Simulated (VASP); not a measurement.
Runs of VASP 6.6.1 on GdO. Symmetry: F-43m, No. 216, cubic system. The conventional cell has a = 5.400 Å, b = 5.400 Å, c = 5.400 Å, α = 90.00°, β = 90.00°, γ = 90.00°. Gd (site symmetry -43m) has 4 O at 2.34 Å as nearest neighbours. O (site symmetry -43m) has 4 Gd at 2.34 Å as nearest neighbours. The cell comes from a database or a generator and needn't be the stable form of this composition.

```tsv
spin	fixed moment (μB)	pressure (GPa)	moment (μB)
off	-	-4.1	-
collinear, ferromagnetic start	2	(a)	2.00
collinear, random start	-	-3.9	7.86
collinear, ferromagnetic start	-	-4.0	7.86
collinear, zero start	-	-3.9	7.86
```

Alike in all rows: task single point; level PBEsol+U; potentials or basis VASP PAW PBE potentials, recommended, but 4f in the valence; Gd f U = 4 eV; cell as given; k mesh 6 × 6 × 6; cutoff (eV) 520; smearing gaussian 0.05 eV.

Question: Fill in the values left out.

Answer: (a) -3.2.

Caveats: the PAW data sets were made with another functional, which shifts forces and pressure a little; spin-orbit coupling is left out, which moves the levels of the heavy elements (some runs); moment held away from its start (some runs); the total moment is fixed, so each spin has its own Fermi level (some runs); the bands computed are all filled at some k points, so no gap is given (some runs).

Run times: 5 timed runs behind this (PBEsol+U single point; inputs of 2 atoms) needed 22 s to 2.2 min of wall time each (median 81 s), on one MPI rank of Intel Xeon Platinum 8375C (Ice Lake). Launch command: `mpirun -np 1 vasp_std > vasp.out`. The hosts were shared, so the times are rough.

A closer look at the VASP input:

There is a warning in the output of one of the VASP runs behind these results (GdO, PBEsol+U, 6×6×6 mesh):

```
Your highest band is occupied at some k-points! Unless you are
performing a calculation for an insulator or semiconductor, without
unoccupied bands, you have included TOO FEW BANDS!! Please increase
the parameter NBANDS in file INCAR to ensure that the highest band
is unoccupied at all k-points. It is always recommended to include
a few unoccupied bands to accelerate the convergence of
molecular-dynamics runs (even for insulators or semiconductors),
since the presence of unoccupied bands improves wavefunction
prediction and helps to suppress 'band-crossings'.
```

With 16 bands the highest one wasn't always empty. A run without an empty band can't tell whether further states should be occupied, and if they should, its results are off.

So the calculation was run again with this line in the INCAR, all else as before:

```
NBANDS = 23
```

The warning no longer appears.

|  | first run | second run |
| --- | --- | --- |
| energy per atom, σ → 0 (eV) | -11.2002 | -6.4336 |
| size of the cell's net moment (μB) | 7.86 | 0.00 |

With the change the energy per atom rises by 4.7666 eV and the net moment falls by 7.86 μB. The two runs also end with different moments, so these changes include that of the magnetic state. The second has the higher free energy, so it isn't the ground state, and its values don't replace the first's.

Both runs used VASP 6.6.1, the later one in a build with local bug fixes that don't change this comparison. The second took 35 s on one core of an Intel Xeon 6975P-C, on a shared host.
